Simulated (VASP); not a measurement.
Runs of VASP 6.6.1 on MgO (vib). The structure is that of space group Fm-3m (No. 225), or close to it. The cells are those of the table. 

```csv
task,potentials or basis,cell,cutoff (eV),smearing,second run,gap on the mesh (eV),pressure (GPa),relaxed volume (Å³/atom)
single point,"VASP PAW LDA potentials, release 64 (Mg, O)","a = 3.004 Å, angles 60.0°, 2 atoms",520,gaussian 0.1 eV,-,4.41,(b),-
relaxation of cell and atoms,"VASP PAW LDA potentials, release 64 (Mg, O)","relaxed from a = 2.944 Å, angles 60.0°, 2 atoms",600,gaussian 0.02 eV,-,5.15,0.0,8.89
single point,"VASP PAW LDA potentials, release 64 (Mg_sv, O)","a = 2.942 Å, angles 60.0°, 2 atoms",600,gaussian 0.02 eV,valence_matched,5.05,0.2,-
single point,"VASP PAW LDA potentials, release 64 (Mg, O)","a = 2.942 Å, angles 60.0°, 2 atoms",520,gaussian 0.02 eV,-,(a),-1.9,-
relaxation of cell and atoms,"VASP PAW LDA potentials, release 64 (Mg_sv, O)","relaxed from a = 3.004 Å, angles 60.0°, 2 atoms",600,gaussian 0.1 eV,valence_matched,5.04,0.0,9.01
single point,"VASP PAW LDA potentials, release 64 (Mg, O)","a = 2.944 Å, angles 60.0°, 2 atoms",520,gaussian 0.1 eV,-,5.00,(c),-
single point,"VASP PAW LDA potentials, release 64 (Mg_sv, O)","a = 3.004 Å, angles 60.0°, 2 atoms",600,gaussian 0.1 eV,valence_matched,4.43,-9.5,-
relaxation of cell and atoms,"VASP PAW LDA potentials, release 64 (Mg, O)","relaxed from a = 3.004 Å, angles 60.0°, 2 atoms",600,gaussian 0.1 eV,-,5.16,0.0,8.89
```

Alike in all rows: level LDA; no spin polarisation; k mesh 8 × 8 × 8.

Task: Fill in the values left out.

Result: (a) 5.02; (b) -11.4; (c) -2.2.

Caveats: the cutoff is under 1.25 times the usual one of these potentials, so pressure, stress and relaxed cells hold a basis-set (Pulay) error (some runs).

The runs don't all hold the same shells in valence.

A closer look at the VASP input:

There is a fault in the input of some of the VASP runs behind these results. With these potentials the plane-wave cutoff is too low for an accurate stress. An incomplete basis shows most in the stress, where it acts as a false pressure (Pulay stress), and so also in a relaxed cell. The usual choice for stresses is about 1.3 times the largest ENMAX.

Each run in the table below was done again with the change shown and all else as before. No other runs are compared here.

| run | change | quantity | first run | second run |
| --- | --- | --- | --- | --- |
| MgO, LDA, 8×8×8 mesh, Mg_sv, fixed geometry, input cell of 9.59 Å³ per atom | ENCUT 600 → 650 | pressure (GPa) | -9.49 | -9.85 |
| MgO, LDA, 8×8×8 mesh, Mg_sv, relaxed cell, input cell of 9.59 Å³ per atom | ENCUT 600 → 650 | relaxed volume per atom (Å³) | 9.01 | 8.99 |
| MgO, LDA, 8×8×8 mesh, Mg_sv, fixed geometry, input cell of 9.00 Å³ per atom | ENCUT 600 → 650 | gap on the k mesh (eV) | 5.05 | 5.05 |

As far as this setting goes, the second runs' values are the better ones. The other settings and the input cells are as before, and weren't tested. What the text above works out from the first values needs another look.

All runs used VASP 6.6.1, the later ones in a build with local bug fixes that don't change this comparison. The second runs took 4.7 s to 8.5 s each on one core of an Intel Xeon, on a shared host.

The runs were started with `mpirun -np 1 vasp_std > vasp.out`.
